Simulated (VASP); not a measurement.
# NaF (Fm-3m) in VASP: a series of runs, part 2 of 2

VASP 6.6.1. Earlier steps stand in the parts before.

## Step 5: Relaxation of cell and atoms, PBEsol

File INCAR:

```
SYSTEM = NaF
PREC = Accurate ; ENCUT = 580
EDIFF = 1E-7 ; ISMEAR = 0
SIGMA = 0.02 ; LREAL = .FALSE.
LASPH = .TRUE. ; NELM = 80
ALGO = Fast ; ISIF = 3
LWAVE = .FALSE. ; LCHARG = .FALSE.
GGA = PS ; IBRION = 2
NSW = 90 ; EDIFFG = -0.005
```

File KPOINTS:

```
regular mesh
0
G
  8 8 8
  0 0 0
```

File POSCAR:

```
NaF
1.0
    0.0000000000      2.3200000000      2.3200000000
    2.3200000000      0.0000000000      2.3200000000
    2.3200000000      2.3200000000      0.0000000000
Na F
1 1
Direct
    0.0000000000      0.0000000000      0.0000000000
    0.5000000000      0.5000000000      0.5000000000
```

Potentials or basis: VASP PAW PBE potentials, release 64 (Na, F).

The run is started by

```console
$ cat potpaw_PBE.64/Na/POTCAR potpaw_PBE.64/F/POTCAR > POTCAR
$ mpirun -np 1 vasp_std > vasp.out
```

OUTCAR:

```text
SYSTEM = NaF
   PREC = Accurate
   ENCUT = 580
   EDIFF = 1E-7
   ISMEAR = 0
   LREAL = .FALSE.
   LASPH = .TRUE.
   NELM = 80
   ISIF = 3
   GGA = PS
   IBRION = 2
   NSW = 90
   EDIFFG = -0.005

 ion  position               nearest neighbor table
   1  0.000  0.000  0.000-   2 2.32   2 2.32   2 2.32   2 2.32   2 2.32   2 2.32
   2  0.500  0.500  0.500-   1 2.32   1 2.32   1 2.32   1 2.32   1 2.32   1 2.32

  LATTYP: Found a face centered cubic cell.
 ALAT       =     4.6400000000

  Lattice vectors:

 A1 = (   0.0000000000,   2.3200000000,   2.3200000000)
 A2 = (   2.3200000000,   0.0000000000,   2.3200000000)
 A3 = (   2.3200000000,   2.3200000000,   0.0000000000)

Analysis of symmetry for initial positions (statically):
=====================================================================
 Subroutine PRICEL returns:
 Original cell was already a primitive cell.

 Routine SETGRP: Setting up the symmetry group for a
 face centered cubic supercell.

 Subroutine GETGRP returns: Found 48 space group operations
 (whereof 48 operations were pure point group operations)
 out of a pool of 48 trial point group operations.

The static configuration has the point symmetry O_h .

Analysis of symmetry for dynamics (positions and initial velocities):
=====================================================================
 Subroutine PRICEL returns:
[... 150 lines left out ...]
--------------------------------------- Ionic step        1  -------------------------------------------

 number of electron       8.0000001 magnetization

 Free energy of the ion-electron system (eV)
  ---------------------------------------------------
  ext. energy  EPLUGINS =         0.00000000
  ---------------------------------------------------
  free energy    TOTEN  =        -8.88809727 eV

  energy without entropy =       -8.88809727  energy(sigma->0) =       -8.88809727

 E-fermi :  -1.6620     XC(G=0):  -8.9899

 val. band max:       -1.8255629581   @ k =   0.0000   0.0000   0.0000
 cond. band min:       4.3064717109   @ k =   0.0000   0.0000   0.0000
 fundamental gap:      6.1320346691
 Fermi energy:        -1.6620220096

 k-point     1 :       0.0000    0.0000    0.0000
  band No.  band energies     occupation
      1     -20.8667      2.00000
      2      -1.8256      2.00000
      3      -1.8256      2.00000
      4      -1.8256      2.00000
      5       4.3065      0.00000
      6      16.9532      0.00000
      7      16.9532      0.00000
      8      16.9532      0.00000
[... 396 lines left out ...]
--------------------------------------- Ionic step        5  -------------------------------------------

 number of electron       8.0000004 magnetization

 Free energy of the ion-electron system (eV)
  ---------------------------------------------------
  ext. energy  EPLUGINS =         0.00000000
  ---------------------------------------------------
  free energy    TOTEN  =        -8.90185097 eV

  energy without entropy =       -8.90185097  energy(sigma->0) =       -8.90185097

 E-fermi :  -1.4200     XC(G=0):  -9.2764

 val. band max:       -1.5329743855   @ k =   0.0000   0.0000   0.0000
 cond. band min:       4.9243306226   @ k =   0.0000   0.0000   0.0000
 fundamental gap:      6.4573050081
 Fermi energy:        -1.4200003241

 k-point     1 :       0.0000    0.0000    0.0000
  band No.  band energies     occupation
      1     -20.6799      2.00000
      2      -1.5330      2.00000
      3      -1.5330      2.00000
      4      -1.5330      2.00000
      5       4.9243      0.00000
      6      17.6648      0.00000
      7      17.6648      0.00000
      8      17.6648      0.00000
[... 282 lines left out ...]
  FREE ENERGIE OF THE ION-ELECTRON SYSTEM (eV)
  ---------------------------------------------------
  free  energy   TOTEN  =        -8.9018509683 eV

  energy  without entropy=       -8.9018509683  energy(sigma->0) =       -8.90185097

 reached required accuracy - stopping structural energy minimisation
```

OSZICAR:

```text
N       E                     dE             d eps       ncg     rms          rms(c)
DAV:   1     0.429616173511E+02    0.42962E+02   -0.44309E+03   464   0.923E+02
DAV:   2    -0.830443123597E+01   -0.51266E+02   -0.48363E+02   576   0.180E+02
DAV:   3    -0.964712824708E+01   -0.13427E+01   -0.13427E+01   592   0.371E+01
[... 51 lines left out ...]
RMM:   2    -0.890185397905E+01    0.51312E-03   -0.17076E-03   464   0.420E-01    0.225E-02
RMM:   3    -0.890185412899E+01   -0.14993E-06   -0.63766E-05   464   0.100E-01    0.107E-02
RMM:   4    -0.890185165236E+01    0.24766E-05   -0.13171E-05   464   0.450E-02    0.737E-03
RMM:   5    -0.890185093749E+01    0.71487E-06   -0.46656E-06   465   0.230E-02    0.903E-04
RMM:   6    -0.890185096830E+01   -0.30803E-07   -0.49057E-07   399   0.846E-03
   5 F= -.89018510E+01 E0= -.89018510E+01  d E =-.137537E-01
```

It took 55 s on 1 thread of AMD EPYC 7R13 (Zen 3), shared host; peak memory 0.12 GiB.

Results:

```yaml
Free_energy: -8.9019 eV
Relaxed_volume: 11.75 Å³/atom
Relaxed_cell: a = 3.215 Å, b = 3.215 Å, c = 3.215 Å, α = 60.00°, β = 60.00°, γ = 60.00°
Space_group_after_relaxing_to_0.05_Å: Fm-3m (No. 225)
Energy_gained_by_relaxing: 6.9 meV/atom
Ionic_steps: 5
Pressure_after_relaxing: -0.1 GPa
Band_gap_on_the_k_mesh: 6.46 eV, direct
```

Step by step:
```csv
step,energy change (eV),largest force (eV/Å),pressure (GPa),volume (Å³)
1,0.0000,0.0000,-2.78,24.97
2,-0.0104,0.0000,-1.53,24.20
3,-0.0134,0.0000,0.40,23.27
4,-0.0138,0.0000,0.09,23.45
5,-0.0138,0.0000,-0.07,23.51
```

Final structure:
```
Na F
1.0
     0.00000    2.27366    2.27366
     2.27366    0.00000    2.27366
     2.27366    2.27366    0.00000
Na F
1 1
Cartesian
  0.0000 0.0000 0.0000
  2.2737 2.2737 2.2737
```

Caveat: the PAW data sets were made with another functional, which shifts forces and pressure a little.

## Step 6: Relaxation of cell and atoms, PBEsol

INCAR, as its differences from that of step 5:

```diff
@@ -1,3 +1,3 @@
 SYSTEM = NaF
-PREC = Accurate ; ENCUT = 580
+PREC = Accurate ; ENCUT = 480
 EDIFF = 1E-7 ; ISMEAR = 0
```

KPOINTS is that of step 5.

POSCAR is that of step 5.

Potentials or basis: VASP PAW PBE potentials, release 64 (Na_pv, F_s).

The run is started by

```console
$ cat potpaw_PBE.64/Na_pv/POTCAR potpaw_PBE.64/F_s/POTCAR > POTCAR
$ mpirun -np 1 vasp_std > vasp.out
```

Run time: 30 s. Hardware: 1 thread of AMD EPYC 7R13 (Zen 3), shared host; peak memory 0.1 GiB.

Results (log left out):

* Free energy: -8.7672 eV
* Relaxed volume: 12.37 Å³/atom
* Relaxed cell: a = 3.271 Å, b = 3.271 Å, c = 3.271 Å, α = 60.00°, β = 60.00°, γ = 60.00°
* Space group after relaxing (to 0.05 Å): Fm-3m (No. 225)
* Energy gained by relaxing: 0.2 meV/atom
* Ionic steps: 5
* Pressure after relaxing: 0.0 GPa
* Band gap on the k mesh: 6.19 eV, direct

The path:
| step | energy change (eV) | largest force (eV/Å) | pressure (GPa) | volume (Å³) |
| --- | --- | --- | --- | --- |
| 1 | 0.0000 | 0.0000 | -0.45 | 24.97 |
| 2 | -0.0003 | 0.0000 | -0.21 | 24.85 |
| 3 | -0.0003 | 0.0000 | -0.08 | 24.78 |
| 4 | -0.0003 | 0.0000 | 0.20 | 24.64 |
| 5 | -0.0003 | 0.0000 | 0.00 | 24.74 |

Final structure:
```cif
data_structure
_symmetry_space_group_name_H-M 'P 1'
_symmetry_Int_Tables_number 1
_cell_length_a 3.2708
_cell_length_b 3.2708
_cell_length_c 3.2708
_cell_angle_alpha 60.000
_cell_angle_beta 60.000
_cell_angle_gamma 60.000
_cell_volume 24.74
loop_
_atom_site_label
_atom_site_type_symbol
_atom_site_fract_x
_atom_site_fract_y
_atom_site_fract_z
_atom_site_occupancy
Na1 Na 0.00000 0.00000 0.00000 1
F1 F 0.50000 0.50000 0.50000 1
```

Levels at points of the mesh, in eV from the valence-band top:
```tsv
k point	band 4	band 5	band 6	band 7	band 8	band 9	band 10	band 11
(0.00, 0.00, 0.00)	-18.75	0.00	0.00	0.00	6.19	18.90	18.90	18.90
(0.50, 0.00, 0.00)	-18.00	-1.63	-0.26	-0.26	10.64	12.38	20.06	20.06
(0.50, 0.50, 0.00)	-18.80	-1.31	-0.41	-0.41	13.02	13.12	13.59	19.71
```

Caveat: the PAW data sets were made with another functional, which shifts forces and pressure a little. Expect the measured gap to be larger: semilocal functionals such as PBEsol lack the derivative discontinuity.

## Step 7: Relaxation of cell and atoms, RPBE

File INCAR:

```
SYSTEM = NaF
PREC = Accurate ; ENCUT = 600
EDIFF = 1E-7 ; ISMEAR = 0
SIGMA = 0.02 ; LREAL = .FALSE.
LASPH = .TRUE. ; NELM = 80
ALGO = Fast ; ISIF = 3
LWAVE = .FALSE. ; LCHARG = .FALSE.
GGA = RP ; IBRION = 2
NSW = 90 ; EDIFFG = -0.005
```

KPOINTS is that of step 6.

POSCAR is that of step 6.

Potentials or basis: VASP PAW PBE potentials, release 64 (Na_pv, F).

The run is started by

```console
$ cat potpaw_PBE.64/Na_pv/POTCAR potpaw_PBE.64/F/POTCAR > POTCAR
$ mpirun -np 1 vasp_std > vasp.out
```

It took 72 s on 1 thread of AMD EPYC 7R13 (Zen 3), shared host; peak memory 0.12 GiB.

It converged, with:

```yaml
Free_energy: -8.1898 eV
Relaxed_volume: 13.92 Å³/atom
Relaxed_cell: a = 3.402 Å, b = 3.402 Å, c = 3.402 Å, α = 60.00°, β = 60.00°, γ = 60.00°
Space_group_after_relaxing_to_0.05_Å: Fm-3m (No. 225)
Energy_gained_by_relaxing: 21.5 meV/atom
Ionic_steps: 5
Pressure_after_relaxing: 0.0 GPa
Band_gap_on_the_k_mesh: 6.04 eV, direct
```

The path:
| step | energy change (eV) | largest force (eV/Å) | pressure (GPa) | volume (Å³) |
| --- | --- | --- | --- | --- |
| 1 | 0.0000 | 0.0000 | 5.26 | 24.97 |
| 2 | -0.0341 | 0.0000 | 2.14 | 26.48 |
| 3 | -0.0428 | 0.0000 | -0.36 | 28.18 |
| 4 | -0.0431 | 0.0000 | -0.08 | 27.91 |
| 5 | -0.0431 | 0.0000 | 0.00 | 27.84 |

Final structure:
```cif
data_structure
_symmetry_space_group_name_H-M 'P 1'
_symmetry_Int_Tables_number 1
_cell_length_a 3.4021
_cell_length_b 3.4021
_cell_length_c 3.4021
_cell_angle_alpha 60.000
_cell_angle_beta 60.000
_cell_angle_gamma 60.000
_cell_volume 27.84
loop_
_atom_site_label
_atom_site_type_symbol
_atom_site_fract_x
_atom_site_fract_y
_atom_site_fract_z
_atom_site_occupancy
Na1 Na 0.00000 0.00000 0.00000 1
F1 F 0.50000 0.50000 0.50000 1
```

Levels at points of the mesh, in eV from the valence-band top:
```tsv
k point	band 3	band 4	band 5	band 6	band 7	band 8	band 9	band 10	band 11
(0.00, 0.00, 0.00)	-19.39	-19.12	0.00	0.00	0.00	6.04	18.45	18.45	18.45
(0.50, 0.00, 0.00)	-19.40	-18.54	-1.31	-0.20	-0.20	10.43	11.83	19.21	19.21
(0.50, 0.50, 0.00)	-19.42	-18.94	-1.07	-0.34	-0.34	12.58	12.81	13.25	18.66
```

Caveat: the PAW data sets were made with another functional, which shifts forces and pressure a little; the volume moved by +11 % from the deposited cell, more than functionals usually miss. RPBE and its kin give volumes clearly too large for solids.

## Step 8: Summary

| task | level | potentials or basis | cell | k mesh | cutoff (eV) | mesh quality | gap on the mesh (eV) | pressure (GPa) | relaxed volume (Å³/atom) |
| --- | --- | --- | --- | --- | --- | --- | --- | --- | --- |
| relaxation of cell and atoms | PBEsol | VASP PAW PBE potentials, release 64 (Na_pv, F) | relaxed | 4 × 4 × 4 | 600 | coarse | 6.19 | 0.0 | 12.37 |
| single point | PBEsol | VASP PAW PBE potentials, release 64 (Na_pv, F) | as given | 8 × 8 × 8 | 520 | not flagged | 6.14 | -0.4 | - |
| relaxation of cell and atoms | PBEsol | VASP PAW PBE potentials, release 64 (Na, F) | relaxed | 8 × 8 × 8 | 580 | not flagged | 6.46 | -0.1 | 11.75 |
| relaxation of cell and atoms | PBEsol | VASP PAW PBE potentials, release 64 (Na_pv, F_s) | relaxed | 8 × 8 × 8 | 480 | not flagged | 6.19 | 0.0 | 12.37 |
| relaxation of cell and atoms | RPBE | VASP PAW PBE potentials, release 64 (Na_pv, F) | relaxed | 8 × 8 × 8 | 600 | not flagged | 6.04 | 0.0 | 13.92 |

Alike in all rows: no spin polarisation; smearing gaussian 0.02 eV.

Caveats: some runs use coarse meshes; the PAW data sets were made with another functional, which shifts forces and pressure a little; the volume moved by +11 % from the deposited cell, more than functionals usually miss (some runs).

Absolute energies hang on the potentials; compare differences alone.
